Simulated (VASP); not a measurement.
# SnO2 (Fm-3m) in VASP: G0W0 quasiparticle levels with PBE

Aim: the G0W0 quasiparticle levels of SnO2 with PBE.

Everything below comes from runs of VASP 6.6.1. Logs are shortened: lines on timing, memory, paths and dates and some standing lists are left out, and cuts for length are marked.

## (1) The cell of the first run

Symmetry: Fm-3m, No. 225, cubic system. Conventional cell: a = 5.067 Å, b = 5.067 Å, c = 5.067 Å, α = 90.00°, β = 90.00°, γ = 90.00°. Sn (site symmetry m-3m) has 8 O at 2.19 Å within 2.9 Å. O (site symmetry -43m) has 4 Sn at 2.19 Å and 6 O at 2.53 Å within 2.9 Å.

## (2) G0W0 quasiparticle levels, PBE

POSCAR

```
SnO2
1.0
    0.0000000000      2.5334667554      2.5334667554
    2.5334667554      0.0000000000      2.5334667554
    2.5334667554      2.5334667554      0.0000000000
Sn O
1 2
Direct
    0.0000000000      0.0000000000      0.0000000000
    0.2500000000      0.2500000000      0.2500000000
    0.7500000000      0.7500000000      0.7500000000
```

INCAR.step1

```
SYSTEM = SnO2
ALGO     = Normal         ! electronic algorithm
EDIFF    = 1E-8           ! SCF threshold, eV
ENCUT    = 500            ! plane-wave cutoff, eV
GGA      = PE             ! functional
ISMEAR   = 0              ! smearing method
LASPH    = .True.         ! aspherical terms in the spheres
LCHARG   = .False.        ! write CHGCAR
LREAL    = .False.        ! projectors in reciprocal space
LWAVE    = .True.         ! write WAVECAR
NELM     = 80             ! most SCF steps
PREC     = Accurate       ! precision mode
SIGMA    = 0.01           ! smearing width, eV
```

INCAR.step2

```
SYSTEM = SnO2
ALGO     = Exact          ! electronic algorithm
EDIFF    = 1E-8           ! SCF threshold, eV
ENCUT    = 500            ! plane-wave cutoff, eV
GGA      = PE             ! functional
ISMEAR   = 0              ! smearing method
ISTART   = 1            
LASPH    = .True.         ! aspherical terms in the spheres
LCHARG   = .False.        ! write CHGCAR
LOPTICS  = .True.         ! frequency-dependent dielectric function
LREAL    = .False.        ! projectors in reciprocal space
LWAVE    = .True.         ! write WAVECAR
NBANDS   = 110            ! bands
NELM     = 1              ! most SCF steps
PREC     = Accurate       ! precision mode
SIGMA    = 0.01           ! smearing width, eV
```

INCAR.step3

```
SYSTEM = SnO2
ALGO     = EVGW0          ! electronic algorithm
EDIFF    = 1E-8           ! SCF threshold, eV
ENCUT    = 500            ! plane-wave cutoff, eV
ENCUTGW  = 120.0          ! cutoff of the response function
GGA      = PE             ! functional
ISMEAR   = 0              ! smearing method
ISTART   = 1            
LASPH    = .True.         ! aspherical terms in the spheres
LCHARG   = .False.        ! write CHGCAR
LREAL    = .False.        ! projectors in reciprocal space
LWAVE    = .False.        ! write WAVECAR
NBANDS   = 110            ! bands
NBANDSGW = 21           
NELMGW   = 1            
NOMEGA   = 96             ! frequency points
OMEGAMAX = 20           
PREC     = Accurate       ! precision mode
PRECFOCK = Fast         
SIGMA    = 0.01           ! smearing width, eV
```

KPOINTS

```
k-points
0
Gamma
  6 6 6
  0 0 0
```

Potentials or basis: VASP PAW PBE potentials, release 64 (Sn_d_GW, O_GW).

Run with:

```sh
cat potpaw_PBE.64/Sn_d_GW/POTCAR potpaw_PBE.64/O_GW/POTCAR > POTCAR
cp INCAR.step1 INCAR
mpirun -np 1 vasp_std > vasp.out
cp INCAR.step2 INCAR
mpirun -np 1 vasp_std > vasp.out
cp INCAR.step3 INCAR
mpirun -np 1 vasp_std > vasp.out
```

OUTCAR:

```text
SYSTEM = SnO2
   EDIFF = 1E-8
   ENCUT = 500
   ENCUTGW = 120.0
   GGA = PE
   ISMEAR = 0
   ISTART = 1
   LASPH = .True.
   LREAL = .False.
   NELMGW = 1
   PREC = Accurate
   PRECFOCK = Fast

 ion  position               nearest neighbor table
   1  0.000  0.000  0.000-   3 2.19   3 2.19   3 2.19   2 2.19   3 2.19   2 2.19   2 2.19   2 2.19

   2  0.250  0.250  0.250-   1 2.19   1 2.19   1 2.19   1 2.19
   3  0.750  0.750  0.750-   1 2.19   1 2.19   1 2.19   1 2.19

  LATTYP: Found a face centered cubic cell.
 ALAT       =     5.0669335108

  Lattice vectors:

 A1 = (   0.0000000000,   2.5334667554,   2.5334667554)
 A2 = (   2.5334667554,   0.0000000000,   2.5334667554)
 A3 = (   2.5334667554,   2.5334667554,   0.0000000000)

Analysis of symmetry for initial positions (statically):
=====================================================================
 Subroutine PRICEL returns:
 Original cell was already a primitive cell.

 Routine SETGRP: Setting up the symmetry group for a
 face centered cubic supercell.

 Subroutine GETGRP returns: Found 48 space group operations
 (whereof 48 operations were pure point group operations)
 out of a pool of 48 trial point group operations.

The static configuration has the point symmetry O_h .

Analysis of symmetry for dynamics (positions and initial velocities):
=====================================================================
 Subroutine PRICEL returns:
 Original cell was already a primitive cell.

 Routine SETGRP: Setting up the symmetry group for a
 face centered cubic supercell.

 Subroutine GETGRP returns: Found 48 space group operations
 (whereof 48 operations were pure point group operations)
 out of a pool of 48 trial point group operations.

The dynamic configuration has the point symmetry O_h .

 Subroutine INISYM returns: Found 48 space group operations
 (whereof 48 operations are pure point group operations),
 and found     1 'primitive' translations

----------------------------------------------------------------------------------------

                                     Primitive cell

  volume of cell :      32.5219

  direct lattice vectors                    reciprocal lattice vectors
     0.000000000  2.533466755  2.533466755    -0.197358027  0.197358027  0.197358027
     2.533466755  0.000000000  2.533466755     0.197358027 -0.197358027  0.197358027
     2.533466755  2.533466755  0.000000000     0.197358027  0.197358027 -0.197358027

  length of vectors
     3.582863045  3.582863045  3.582863045     0.341834130  0.341834130  0.341834130

  position of ions in fractional coordinates (direct lattice)
     0.000000000  0.000000000  0.000000000
     0.250000000  0.250000000  0.250000000
     0.750000000  0.750000000  0.750000000

  ion indices of the primitive-cell ions
   primitive index   ion index
                 1           1
                 2           2
                 3           3

----------------------------------------------------------------------------------------

 KPOINTS: k-points

Automatic generation of k-mesh.
 Grid dimensions read from file:
 generate k-points for:    6    6    6

 Generating k-lattice:

  Cartesian coordinates                     Fractional coordinates (reciprocal lattice)
    -0.032893004  0.032893004  0.032893004     0.166666667  0.000000000  0.000000000
     0.032893004 -0.032893004  0.032893004     0.000000000  0.166666667  0.000000000
     0.032893004  0.032893004 -0.032893004     0.000000000  0.000000000  0.166666667

  Length of vectors
     0.056972355  0.056972355  0.056972355

  Shift w.r.t. Gamma in fractional coordinates (k-lattice)
     0.000000000  0.000000000  0.000000000

 Subroutine IBZKPT returns following result:
 ===========================================

 Found     16 irreducible k-points:

 Following reciprocal coordinates:
            Coordinates               Weight
  0.000000  0.000000  0.000000      1.000000
  0.166667  0.000000  0.000000      8.000000
  0.333333  0.000000  0.000000      8.000000
  0.500000  0.000000  0.000000      4.000000
  0.166667  0.166667  0.000000      6.000000
  0.333333  0.166667  0.000000     24.000000
[... 8 lines left out ...]
 -0.333333  0.333333  0.166667     24.000000
 -0.333333  0.500000  0.166667     12.000000
   k-points           NKPTS =     16   k-points in BZ     NKDIM =    216   number of bands    NBANDS=    110
   number of dos      NEDOS =    301   number of ions     NIONS =      3
   total plane-waves  NPLWV =  21952
   dimension x,y,z NGX =    28 NGY =   28 NGZ =   28
   dimension x,y,z NGXF=    56 NGYF=   56 NGZF=   56
   ions per type =               1   2
   NGX,Y,Z   is equivalent  to a cutoff of  12.99, 12.99, 12.99 a.u.
   NGXF,Y,Z  is equivalent  to a cutoff of  25.98, 25.98, 25.98 a.u.
 SYSTEM =  SnO2
   PREC   = accura    normal or accurate (medium, high low for compatibility)
   ISTART =      1    job   : 0-new  1-cont  2-samecut
   ICHARG =      0    charge: 1-file 2-atom 10-const
   ISPIN  =      1    spin polarized calculation?
   LNONCOLLINEAR =      F non collinear calculations
   LSORBIT =      F    spin-orbit coupling
   LASPH  =      T    aspherical Exc in radial PAW
   ENCUT  =  500.0 eV  36.75 Ry    6.06 a.u.   6.53  6.53  6.53*2*pi/ulx,y,z
   NELM   =     60;   NELMIN=  2; NELMDL=  0     # of ELM steps
   EDIFF  = 0.1E-07   stopping-criterion for ELM
   LREAL  =      F    real-space projection
   EDIFFG = 0.1E-06   stopping-criterion for IOM
   NSW    =      0    number of steps for IOM
   IBRION =     -1    ionic relax: 0-MD 1-quasi-New 2-CG
   NFREE  =      0    steps in history (QN), initial steepest desc. (CG)
   ISIF   =      0    stress and relaxation
   ISYM   =      3    0-nonsym 1-usesym 2-fastsym
   POTIM  = 0.5000    time-step for ionic-motion
   TEBEG  =    0.0;   TEEND  =   0.0 temperature during run
   PSTRESS=    0.0 pullay stress
   NELECT =      26.0000    total number of electrons
   NUPDOWN=      -1.0000    fix difference up-down
   EMIN   =  10.00;   EMAX   =-10.00  energy-range for DOS
   EFERMI =   0.00;   METHOD = LEGACY
   ISMEAR =     0;   SIGMA  =   0.01  broadening in eV -4-tet -1-fermi 0-gaus
   EFERMI_NEDOS =   21; number of points for ismear=-14 and -15
   IALGO  =     38    algorithm
   IMIX   =      4    mixing-type and parameters
     AMIX     =   0.40;   BMIX     =  1.00
     AMIX_MAG =   1.60;   BMIX_MAG =  1.00
  volume/ion in A,a.u.               =      10.84        73.16
  Fermi-wavevector in a.u.,A,eV,Ry     =   1.519407  2.871263 31.410370  2.308597
  Thomas-Fermi vector in A             =   2.628397
   LORBIT       =      0    0 simple, 1 ext, 2 COOP (PROOUT), +10 PAW based schemes
   GGA     = PE    functional components
   LHFCALC =     T    Hartree Fock is set to
   PRECFOCK=fast      Normal, Fast or Accurate (Low or Medium for compatibility)
   ENCUT4O =  -1.0   cutoff for four orbital integrals eV
   NKREDX  =     1    reduce k-point grid by
   NKREDY  =     1    reduce k-point grid by
   NKREDZ  =     1    reduce k-point grid by
   AEXX    =    1.0000 exact exchange contribution
   HFSCREEN=    0.0000 screening length (either q_TF or 0.3 A-1)
   HFSCREENC=   0.0000 screening length for correlation (either q_TF or 0.3 A-1)
   ENCUTFOCK=  -1.0 apply spherical cutoff to Coloumb kernel
   IVDW    =     0    specifies the selected vdW correction
   LEPSILON=     F    determine dielectric tensor
   LRPA    =     F    only Hartree local field effects (RPA)
   LRPAFORCE           =     F    calculate RPA forces
   ENCUTGW             = 120.0    cutoff for response function in eV
   ENCUTGWSOFT         =  96.0    soft cutoff for Coulomb kernel in GW response function in eV
   ENCUTLF             =  -1.0    cutoff for local field effects
   NELMGW              =     1    number of iterations in solving QP/BSE equation
   NELMHF              =     1    number of iterations in the inner HF iteration
   NKREDLFX            =     1    NKREDLFY  =   1   NKREDLFZ  =   1
 non-spin polarized calculation
 Gauss-broadening in eV      SIGMA  =   0.01
  energy-cutoff  :      500.00
  volume of cell :       32.52
 maximum number of plane-waves:       869
 NGX is ok and might be reduce to    28
   NGX = 13   NGY = 13   NGZ = 13
 maximum number of plane-waves:       113
 NGX is ok and might be reduce to    14

 QP shifts <psi_nk| G(iteration)W_0 |psi_nk>: iteration 1
 for sc-GW calculations column KS-energies equals QP-energies in previous step
 and V_xc(KS)=  KS-energies - (<T + V_ion + V_H > + <T+V_H+V_ion>^1  + <V_x>^1)

 k-point   1 :       0.0000    0.0000    0.0000
  band No.  KS-energies  QP-energies   sigma(KS)   V_xc(KS)     V^pw_x(r,r')   Z            occupation Imag(sigma)

      1     -14.5305     -17.4862     -21.3437     -17.4344     -27.2752       0.7561       2.0000       0.3839
      2     -14.5305     -17.4862     -21.3437     -17.4344     -27.2752       0.7561       2.0000       0.3839
      3     -14.5305     -17.4862     -21.3437     -17.4344     -27.2752       0.7561       2.0000       0.3839
      4     -14.3756     -17.2378     -21.2566     -17.4575     -27.0288       0.7534       2.0000       0.2139
      5     -14.3756     -17.2378     -21.2566     -17.4575     -27.0288       0.7534       2.0000       0.2139
      6     -13.6710     -14.4382     -18.9510     -17.6418     -29.3997       0.5860       2.0000       1.2536
[... 13 lines left out ...]
     20      21.3747      22.0262     -10.2764     -11.0903      -4.9905       0.8004       0.0000      -0.1360
     21      28.3415      29.4954     -11.1511     -12.6192      -4.6580       0.7859       0.0000      -0.7596

 k-point   2 :       0.1667    0.0000    0.0000
  band No.  KS-energies  QP-energies   sigma(KS)   V_xc(KS)     V^pw_x(r,r')   Z            occupation Imag(sigma)

      1     -14.6501     -17.4504     -21.2204     -17.4631     -27.4579       0.7453       2.0000       0.4262
      2     -14.5099     -17.4726     -21.3545     -17.4463     -27.2766       0.7581       2.0000       0.3763
      3     -14.5099     -17.4726     -21.3545     -17.4463     -27.2766       0.7581       2.0000       0.3763
      4     -14.3753     -17.2403     -21.2591     -17.4576     -27.0343       0.7537       2.0000       0.2170
      5     -14.3753     -17.2403     -21.2591     -17.4576     -27.0343       0.7537       2.0000       0.2170
      6     -13.3676     -14.2228     -19.2351     -17.8096     -29.4856       0.5999       2.0000       1.1906
[... 13 lines left out ...]
     20      21.4560      22.1629     -10.7104     -11.6024      -5.3267       0.7925       0.0000      -0.1787
     21      27.0822      28.0732     -10.5750     -11.7706      -4.3609       0.8289       0.0000      -0.7044
[... 308 lines left out ...]
      5     -14.3524     -17.2465     -21.3208     -17.4929     -27.1254       0.7560       2.0000       0.2514
      6     -10.9208     -12.1988     -21.3282     -19.4337     -30.6242       0.6746       2.0000       0.9660
[... 13 lines left out ...]
     20      25.1039      26.1666     -11.2335     -12.5837      -5.5050       0.7871       0.0000      -0.2743
     21      25.2062      26.2719     -11.3144     -12.6666      -5.5439       0.7882       0.0000      -0.3035

 k-point  16 :      -0.3333    0.5000    0.1667
  band No.  KS-energies  QP-energies   sigma(KS)   V_xc(KS)     V^pw_x(r,r')   Z            occupation Imag(sigma)

      1     -14.9849     -17.5187     -21.0004     -17.5259     -27.8281       0.7293       2.0000       0.5102
      2     -14.6238     -17.3252     -21.2096     -17.5540     -27.6144       0.7390       2.0000       0.4304
      3     -14.4317     -17.3011     -21.1952     -17.3929     -26.9851       0.7546       2.0000       0.2319
      4     -14.3577     -17.3161     -21.4498     -17.5488     -27.3308       0.7584       2.0000       0.3353
      5     -14.3488     -17.2197     -21.2753     -17.4756     -27.0547       0.7556       2.0000       0.2235
      6     -11.2930     -12.5220     -21.1230     -19.2748     -30.5837       0.6649       2.0000       0.9882
[... 13 lines left out ...]
     20      24.1232      25.1456     -10.7532     -12.0345      -5.2582       0.7980       0.0000      -0.1800
     21      24.7408      25.7743     -11.7162     -13.0343      -5.9204       0.7841       0.0000      -0.3352
```

Run time: 12 min. Hardware: 1 thread of Intel Xeon 6975P-C (Granite Rapids), shared host; peak memory 0.68 GiB.

Results:

* Quasiparticle gap: 1.08 eV
* Least direct quasiparticle gap: 2.56 eV
* Band gap of the starting levels on the mesh: 0.30 eV
* Least direct gap of the starting levels on the mesh: 1.68 eV

Caveat: screening cutoff and mesh are small and nothing is extrapolated, so the quasiparticle values aren't converged; the structure was generated, so it needn't be the stable form of SnO2; spin-orbit coupling is left out, which moves the levels of the heavy elements.

A closer look at the VASP input:

The output of the VASP run above holds a warning:

```
Automatic setting of frequency mesh for GW failed. Frequency mesh
properly not suitable for determining QP energies. Consider
increasing number of kpoints.
```

The frequency grid, with NOMEGA = 96 and OMEGAMAX = 20, is too coarse for a Kohn–Sham gap of 0.30 eV. The warning speaks of k-points, but it appears when OMEGAMAX/NOMEGA is more than about half the Kohn–Sham gap, and a denser frequency grid ends it on the same k mesh.

So the calculation was run again with this line in the INCAR, and nothing else changed:

```
NOMEGA = 192
```

The warning no longer appears. A third run, with NOMEGA = 288, tests whether that is enough.

|  | first run | second run | third run |
| --- | --- | --- | --- |
| quasiparticle gap (eV) | 1.08 | 1.08 | 1.07 |
| least direct quasiparticle gap (eV) | 2.56 | 2.55 | 2.55 |

Here the coarse grid did little harm: the three values of the gap lie within 0.01 eV, and those of the direct gap within 0.01 eV. That could only be known by checking. The k mesh, the bands and the response cutoff are unchanged, so this says nothing about their convergence.

All runs used VASP 6.6.1, the later ones in a build with local bug fixes that don't change this comparison. The second took 39 min on one core of an Intel Xeon Platinum 8375C, on a shared host.
